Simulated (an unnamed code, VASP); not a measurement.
# GaP in two plane-wave programs, part 2 of 2

One calculation is typed for both programs; each brings its own data sets. How far apart do they land? The cell is taken from a series of runs on this material, whose earlier steps may have relaxed, scaled, displaced or heated it; both programs get it as it stands.

VASP 6.6.1 and the unnamed code.

So far: The starting structure; the unnamed code: zone-centre phonons, LDA, pair 1; VASP: zone-centre phonons, LDA, pair 1.

### 3. VASP: zone-centre phonons, LDA, pair 1 (continued)

Level of this step: LDA; plane waves and PAW (Ga_d, P) (VASP).

Numbers of over 12 decimals in the logs are rounded to 6 here.

From OUTCAR (step 3):

```text
ion  position               nearest neighbor table
   1  0.335  0.670  0.412-   2 2.26   2 2.26   2 2.29
   2  0.665  0.330  0.401-   1 2.26   1 2.26   1 2.29

  LATTYP: Found a base centered orthorhombic cell.
 ALAT       =     3.8265854245
 B/A-ratio  =     1.8013328399
 C/A-ratio  =     6.4287079135

 Subroutine GETGRP returns: Found  2 space group operations
 (whereof  2 operations were pure point group operations)

The static configuration has the point symmetry C_1h.

 Found     25 irreducible k-points:

   k-points           NKPTS =     25   k-points in BZ     NKDIM =     25   number of bands    NBANDS=     15

   dimension x,y,z NGX =    28 NGY =   30 NGZ =  180
   dimension x,y,z NGXF=    56 NGYF=   60 NGZF=  360

   ENCUT  =  500.0 eV  36.75 Ry    6.06 a.u.   6.98  7.19 44.85*2*pi/ulx,y,z

   NELECT =      18.0000    total number of electrons

 k-points in reciprocal lattice and weights: Automatic mesh
   0.00000000  0.00000000  0.00000000       0.012
   0.11111111  0.00000000  0.00000000       0.049
   0.22222222  0.00000000  0.00000000       0.049
   0.33333333  0.00000000  0.00000000       0.049
   0.44444444  0.00000000  0.00000000       0.049
   0.00000000  0.11111111  0.00000000       0.025
   0.11111111  0.11111111  0.00000000       0.049
   0.22222222  0.11111111  0.00000000       0.049
   0.33333333  0.11111111  0.00000000       0.049
[...]
0.00000000  0.44444444  0.00000000       0.025
   0.11111111  0.44444444  0.00000000       0.025

 dipolmoment           0.000000      0.000000     -0.035354 electrons x Angstroem

 average (electrostatic) potential at core
       1 -75.4534       2 -93.1249

  Total       -0.6744446     -2.1756675     -0.0058657      0.0000000     -0.0004389      0.0000000
  in kB       -3.3306958    -10.7443760     -0.0289672      0.0000000     -0.0021673      0.0000000
  external PRESSURE =      -4.7013463 kB  Pullay stress =       0.0000000 kB

  energy-cutoff  :      500.00
  volume of cell :      324.43
      direct lattice vectors                 reciprocal lattice vectors
     3.826585425  0.000000000  0.000000000     0.261329590  0.145075682  0.000000000
    -1.913292712  3.446476995  0.000000000     0.000000000  0.290151364  0.000000000
     0.000000000  0.000000000 24.600000000     0.000000000  0.000000000  0.040650407

 POSITION                                       TOTAL-FORCE (eV/Angst)
 -----------------------------------------------------------------------------------
     -0.00000      2.31080     10.12971        -0.000000      0.000439      0.001250
      1.91329      1.13568      9.87029         0.000000     -0.000439     -0.001250
 -----------------------------------------------------------------------------------
    total drift:                               -0.000014      0.001064     -0.000489

 Eigenvectors and eigenvalues of the dynamical matrix
 ----------------------------------------------------

   1 f  =   12.427040 THz    78.081396 2PiTHz  414.521441 cm-1    51.394085 meV
             X         Y         Z           dx          dy          dz
     -0.000000  2.310799 10.129711    -0.554936    0.000000    0.000000
      1.913293  1.135678  9.870289     0.831893   -0.000000   -0.000000

   2 f  =   12.126870 THz    76.195369 2PiTHz  404.508831 cm-1    50.152681 meV
             X         Y         Z           dx          dy          dz
     -0.000000  2.310799 10.129711     0.000000    0.554844    0.002137
      1.913293  1.135678  9.870289    -0.000000   -0.831935   -0.005316

   3 f  =    4.558785 THz    28.643693 2PiTHz  152.064708 cm-1    18.853612 meV
             X         Y         Z           dx          dy          dz
     -0.000000  2.310799 10.129711    -0.000000    0.004443    0.127414
      1.913293  1.135678  9.870289    -0.000000   -0.003047    0.991835

   4 f/i=    0.003540 THz     0.022240 2PiTHz    0.118067 cm-1     0.014638 meV
             X         Y         Z           dx          dy          dz
     -0.000000  2.310799 10.129711    -0.000000    0.831942   -0.002542
      1.913293  1.135678  9.870289    -0.000000    0.554854   -0.001696

   5 f/i=    0.004821 THz     0.030293 2PiTHz    0.160823 cm-1     0.019940 meV
             X         Y         Z           dx          dy          dz
     -0.000000  2.310799 10.129711     0.831893    0.000000   -0.000000
      1.913293  1.135678  9.870289     0.554936    0.000000   -0.000000

   6 f/i=    3.963486 THz    24.903314 2PiTHz  132.207648 cm-1    16.391652 meV
             X         Y         Z           dx          dy          dz
     -0.000000  2.310799 10.129711     0.000000   -0.000366   -0.991844
      1.913293  1.135678  9.870289     0.000000   -0.003606    0.127406

 ELASTIC MODULI CONTR FROM IONIC RELAXATION (kBar)
 Direction    XX          YY          ZZ          XY          YZ          ZX
 --------------------------------------------------------------------------------
 XX        -191.6466   -140.5152   -179.3017      0.0000    -10.2459      0.0000
 YY        -140.5152   -185.8852   -184.2032      0.0000      6.7782     -0.0000
 ZZ        -179.3017   -184.2032   -201.3200      0.0000     -0.4901      0.0000
 XY           0.0000      0.0000      0.0000    -30.0470     -0.0000    -11.7881
 YZ         -10.2459      6.7782     -0.4901     -0.0000     -3.0124      0.0000
 ZX           0.0000     -0.0000      0.0000    -11.7881      0.0000     -4.6247
 --------------------------------------------------------------------------------

 vacuum level on the upper side and lower side of the slab         0.983         1.468
```

The gap is read on the k-mesh alone, so it is an upper bound where the band edges lie off the mesh. Energies printed during the response cycles are not total energies of the cell.

### 4. Comparison

Known differences besides the potentials themselves: the two LDA forms differ slightly; fixed occupations in the unnamed code, narrow Gaussian smearing in VASP; the unnamed code cuts the interaction across the vacuum, VASP repeats the sheet with a dipole correction (LDIPOL); the cutoff is 420 eV in the unnamed code and 500 eV in VASP; VASP's log shows a relativistic correction to its local exchange, the unnamed code's none. Total energies have different zeros and are not compared.

The two programs side by side:

| quantity | unnamed code | VASP | difference |
| --- | --- | --- | --- |
| frequency 1 of the sorted lists (cm⁻¹) | 0.0 | -132.2 | +132.2 |

That frequency is where the two lists differ most. Here are all the zone-centre modes by rising frequency (cm⁻¹; imaginary ones negative). Three are rigid translations and should lie at zero:

| program | modes |
| --- | --- |
| unnamed code | 0.0, 0.0, 0.0, 90.9, 404.8, 414.9 |
| VASP | -132.2, -0.2, -0.1, 152.1, 404.5, 414.5 |

Not compared: the zone-centre modes one by one (VASP has an acoustic mode far from zero). Where the cell holds vacuum, a pressure given here is an average over it and none of the material.

### 5. VASP: zone-centre phonons, LDA, pair 2

Second derivatives magnify differences that forces hide, and they need a tight electronic threshold.

The input, INCAR:

```
SYSTEM = GaP
PREC = Accurate
ENCUT = 500
EDIFF = 1E-08
NELM = 120
ISMEAR = 0
SIGMA = 0.01
LREAL = .FALSE.
ALGO = Normal
GGA = CA
NBANDS = 15
LORBIT = 11
LWAVE = .FALSE.
LCHARG = .FALSE.
ISIF = 2
LDIPOL = .TRUE.
IDIPOL = 3
DIPOL = 0.5 0.5 0.407
LVHAR = .TRUE.
IBRION = 8
LASPH = .TRUE.
GGA_COMPAT = .FALSE.
EFERMI = MIDGAP
NELMDL = -8
KPAR = 2
```

The input, POSCAR:

```
GaP
1.0
    4.0179146956      0.0000000000      0.0000000000
   -2.0089573478      3.3139201874      0.0000000000
    0.0000000000      0.0000000000     24.6000000000
Ga P
1 1
Direct
    0.3308114093      0.6616228186      0.4114642666
    0.6691885907      0.3383771814      0.4015438635
```

The input, KPOINTS:

```
Automatic mesh
0
Gamma
9 9 1
0 0 0
```

PAW data sets: Ga_d and P (LDA family, release 64).

On the command line:

```
> mpirun -np 2 vasp_std
```

Log:

```text
[... set-up lines as in an earlier step ...]
 entering main loop
       N       E                     dE             d eps       ncg     rms          rms(c)
DAV:   1     0.767934791729E+02    0.76793E+02   -0.71317E+03   918   0.851E+02
DAV:   2    -0.158992060108E+01   -0.78383E+02   -0.75719E+02   947   0.173E+02
DAV:   3    -0.938650700164E+01   -0.77966E+01   -0.77517E+01   919   0.559E+01
DAV:   4    -0.975989249735E+01   -0.37339E+00   -0.37288E+00  1199   0.134E+01
[...]
DAV:  28    -0.925054098671E+01   -0.31045E-07   -0.36721E-10   718   0.113E-04    0.454E-05
DAV:  29    -0.925054100742E+01   -0.20707E-07   -0.19170E-10   690   0.798E-05    0.176E-05
DAV:  30    -0.925054101140E+01   -0.39786E-08   -0.24807E-11   690   0.474E-05
   1 F= -.92505410E+01 E0= -.92505410E+01  d E =0.000000E+00
 Linear response reoptimize wavefunctions to high precision
DAV:   1    -0.925054101444E+01   -0.30377E-08    0.27340E-11   760   0.389E-05
DAV:   2    -0.925054101444E+01   -0.18190E-11    0.76597E-11   760   0.207E-05
 Linear response DOF=           6
 Linear response progress:
[...]
RMM:  14    -0.482928105917E-01    0.11871E-07   -0.17507E-09  1496   0.436E-05    0.309E-06
RMM:  15    -0.482927998652E-01    0.10727E-07   -0.21947E-09  1531   0.296E-05    0.215E-06
RMM:  16    -0.482927966823E-01    0.31829E-08   -0.20762E-09  1546   0.267E-05    0.118E-06
 first order change of Fermi-energy  -0.27547E-01
 force on displaced ion       2 direction 2 :  -0.000 -13.258   0.075
 Linear response progress:
  Degree of freedom:   6/  6
       N       E                     dE             d eps       ncg     rms          rms(c)
RMM:   1    -0.621923927538E-01   -0.62192E-01    0.85250E-04  1615   0.106E+00
RMM:   2    -0.616009263637E-01    0.59147E-03   -0.28876E-03  1455   0.318E-01    0.694E-02
RMM:   3    -0.612234414952E-01    0.37748E-03   -0.76937E-04  1544   0.134E-01    0.392E-02
RMM:   4    -0.612862554331E-01   -0.62814E-04   -0.93547E-05  1590   0.524E-02    0.218E-02
[...]
RMM:  21    -0.616354499526E-01   -0.53596E-07   -0.87034E-10  1463   0.175E-05    0.461E-07
RMM:  22    -0.616354655094E-01   -0.15557E-07   -0.83635E-10  1463   0.165E-05    0.131E-07
RMM:  23    -0.616354693182E-01   -0.38088E-08   -0.73904E-10  1368   0.159E-05    0.974E-08
 first order change of Fermi-energy  -0.36886E+00
 force on displaced ion       2 direction 3 :   0.000   0.080  -2.477
 Linear response finished
```

Parts of OUTCAR (step 5):

```text
  Total       -2.6556590     -0.8871728     -0.0069811      0.0000000      0.0002939      0.0000000
  in kB      -12.9898768     -4.3395124     -0.0341472      0.0000000      0.0014374      0.0000000
  external PRESSURE =      -5.7878454 kB  Pullay stress =       0.0000000 kB

 POSITION                                       TOTAL-FORCE (eV/Angst)
 -----------------------------------------------------------------------------------
     -0.00000      2.19257     10.12202         0.000000      0.000007      0.001038
      2.00896      1.12135      9.87798         0.000000     -0.000007     -0.001038
 -----------------------------------------------------------------------------------
    total drift:                               -0.000008     -0.000440     -0.000695

[... 1 part as in an earlier step ...]

[... 1 further part left out ...]
```

### 6. The unnamed code: zone-centre phonons, LDA, pair 2

The same cell, functional (in two slightly different forms) and mesh now go to the unnamed code, which takes its cutoff from its data sets.

The cell is taken from a series of runs on this material, whose earlier steps may have relaxed, scaled, displaced or heated it; both programs get it as it stands.

The input, input.yaml:

```yaml
crystal:
  lattice:
    - [4.0179146956, 0.0, 0.0]
    - [-2.0089573478, 3.3139201874, 0.0]
    - [0.0, 0.0, 24.6]
  atoms:
    - { symbol: Ga, position: [0.3308114093, 0.6616228186, 0.4114642666] }
    - { symbol: P, position: [0.6691885907, 0.3383771814, 0.4015438635] }
  periodic: [true, true, false]
kpoints:
  mp_grid: { grid: [9, 9, 1] }
hamiltonian:
  xc: lda
  pseudopotentials: { kind: paw, paw: { folder: soft_1 }, xc_functional: pbe }
scf:
  occupations: { method: fixed }
output:
  eigenvalues: true
phonons:
  method: dfpt
```

On the command line:

```
> dft run input.yaml --threads 4 --pin off --max-ram 16384MiB --backend cpu --events-out ev --progress --plain --runs-dir out
```

Log:

```text
[...]
Crystal: 2 atoms, lattice volume = 327.550 Å³
Basis set: ecut = 420 eV, 6467 PW (Γ), exchange–correlation on 54×54×360 points (8 copies of the dense FFT grid, shifted against one another)
Bands: 13, of which v1, the nominal top of the filled ones, is band 9 counted from 1 (8 counted from 0)
Symmetry: 2 space group operations
k-points: 25 of 81 (time reversal used)
[...]
k-point 2: bands = [... 5 lower, -16.1650, -9.0765, -7.2360, -7.1777, -3.4255, -1.3383 (-1.3383°), -0.3006, 0.2604]
  k-point 24: bands = [... 5 lower, -15.4094, -11.0896, -8.4565, -6.3500, -2.5772, -0.8108, 0.0843, 0.6784]
  ° read free of the cell's end (the report's vacuum.weakly_bound_levels)
[...]
ASR residual: 8.766e-5 → 0.000e0 eV/Å²; symmetrization residual: 9.619e-7 eV/Å²
  ASR residual per site (eV/Å²): 8.77e-5 7.97e-5
  Γ frequencies (cm⁻¹): 0.00 0.00 0.00 85.91 393.66 410.44
[...]
[key lines of the parts left out:]
SCF converged after 10 iterations
Free energy (F): -4432.567638 eV
Fermi energy:    -5.553532 eV
```

Elapsed: 19 s, on 4 threads of Arm Neoverse V2, shared host; peak memory 0.77 GiB.

### 7. Comparison

The two programs side by side:

| quantity | unnamed code | VASP | difference |
| --- | --- | --- | --- |
| frequency 1 of the sorted lists (cm⁻¹) | 0.0 | -132.7 | +132.7 |

That frequency is where the two lists differ most. Here are all the zone-centre modes by rising frequency (cm⁻¹; imaginary ones negative). Three are rigid translations and should lie at zero:

| program | modes |
| --- | --- |
| unnamed code | 0.0, 0.0, 0.0, 85.9, 393.7, 410.4 |
| VASP | -132.7, -0.2, -0.2, 149.9, 393.4, 410.2 |

Not compared: the zone-centre modes one by one (VASP has an acoustic mode far from zero). Where the cell holds vacuum, a pressure given here is an average over it and none of the material.

### 8. Summary of results

```
difference in frequency 1 of the sorted lists (zone-centre phonons, LDA, pair 1) : 132 cm⁻¹
difference in frequency 1 of the sorted lists (zone-centre phonons, LDA, pair 2) : 133 cm⁻¹
```

**Reading.** The difference in frequency 1 of the sorted lists is 132 cm⁻¹ (zone-centre phonons, LDA, pair 1). What causes the difference of the zone-centre phonons, LDA, pair 1 pair stays open here. What causes the difference of the zone-centre phonons, LDA, pair 2 pair stays open here. How closely two codes agree says nothing of how well the functional describes the real material.

### Rerun: the dipole correction in a response run

The input of VASP's phonon run in step 5 combines linear response (IBRION = 8) with the dipole correction (LDIPOL). VASP doesn't warn of that, but in this version the combination can spoil the modes that move atoms along the normal. The modes show it: a free slab can be moved in any direction at no cost, so three of them must be zero, yet only two lie within 10 cm⁻¹ of zero.

The rerun leaves the dipole correction out. Changes to INCAR:

```diff
-LDIPOL = .TRUE.
-IDIPOL = 3
-DIPOL = 0.5 0.5 0.407
-LVHAR = .TRUE.
-KPAR = 2
+KPAR = 4
```

KPAR shares the k points among the ranks. Before and after:

| run | LDIPOL |
| --- | --- |
| first run | on |
| rerun | off |
| finite displacements | on |

The modes in cm⁻¹, with imaginary ones negative and each column sorted, so that a row need not be the same vibration throughout:

| no. | first run | rerun | finite displacements | unnamed code, unchanged |
| --- | --- | --- | --- | --- |
| 1 | -132.7 | -0.9 | -0.7 | 0.0 |
| 2 | -0.2 | -0.2 | -0.2 | 0.0 |
| 3 | -0.2 | -0.2 | -0.1 | 0.0 |
| 4 | 149.9 | 85.7 | 86.2 | 85.9 |
| 5 | 393.4 | 393.4 | 393.4 | 393.7 |
| 6 | 410.2 | 410.2 | 410.2 | 410.4 |

Finite displacements (IBRION = 6) are an independent check, and do work with the dipole correction. Row by row, the rerun and that check differ by at most 0.6 cm⁻¹. Differences are taken before rounding. The first run was on 2 MPI ranks of Intel Xeon 6975P-C (Granite Rapids), shared host. The new runs used another build of VASP 6.6.1, on 4 MPI ranks of AMD EPYC (Zen 4) in a virtual machine, shared host.

Other runs of this study shared this setting, and were rerun too (modes are numbered from the lowest):

| run | quantity | first | rerun |
| --- | --- | --- | --- |
| LDA phonon run, first cell vector 3.827 Å | mode 1 (cm⁻¹) | -132.2 | -0.7 |
|  | mode 4 (cm⁻¹) | 152.1 | 90.0 |

Row by row, the first run and the rerun differ most at no. 1 (-132.7 against -0.9 cm⁻¹) and no. 4 (149.9 against 85.7 cm⁻¹). Row by row, the rerun and the unnamed code differ by at most 1.0 cm⁻¹. The new values replace the first ones. The other numbers above are still those of the first settings.

[Lines on the potential files, build, host, timing and source positions are cut from VASP's logs without a mark.]

[Logs are printed without paths, hosts, clocks, repeated set-up lines and the standing remarks that a program may print on its own settings, such as how far it seeks lower states.]

[Hosts, paths, dates, database ids (printed as entryN), source tags and the programs' standing remarks are cut or masked in the printed files.]

[VASP runs that did not converge can be left out without a line of their own.]
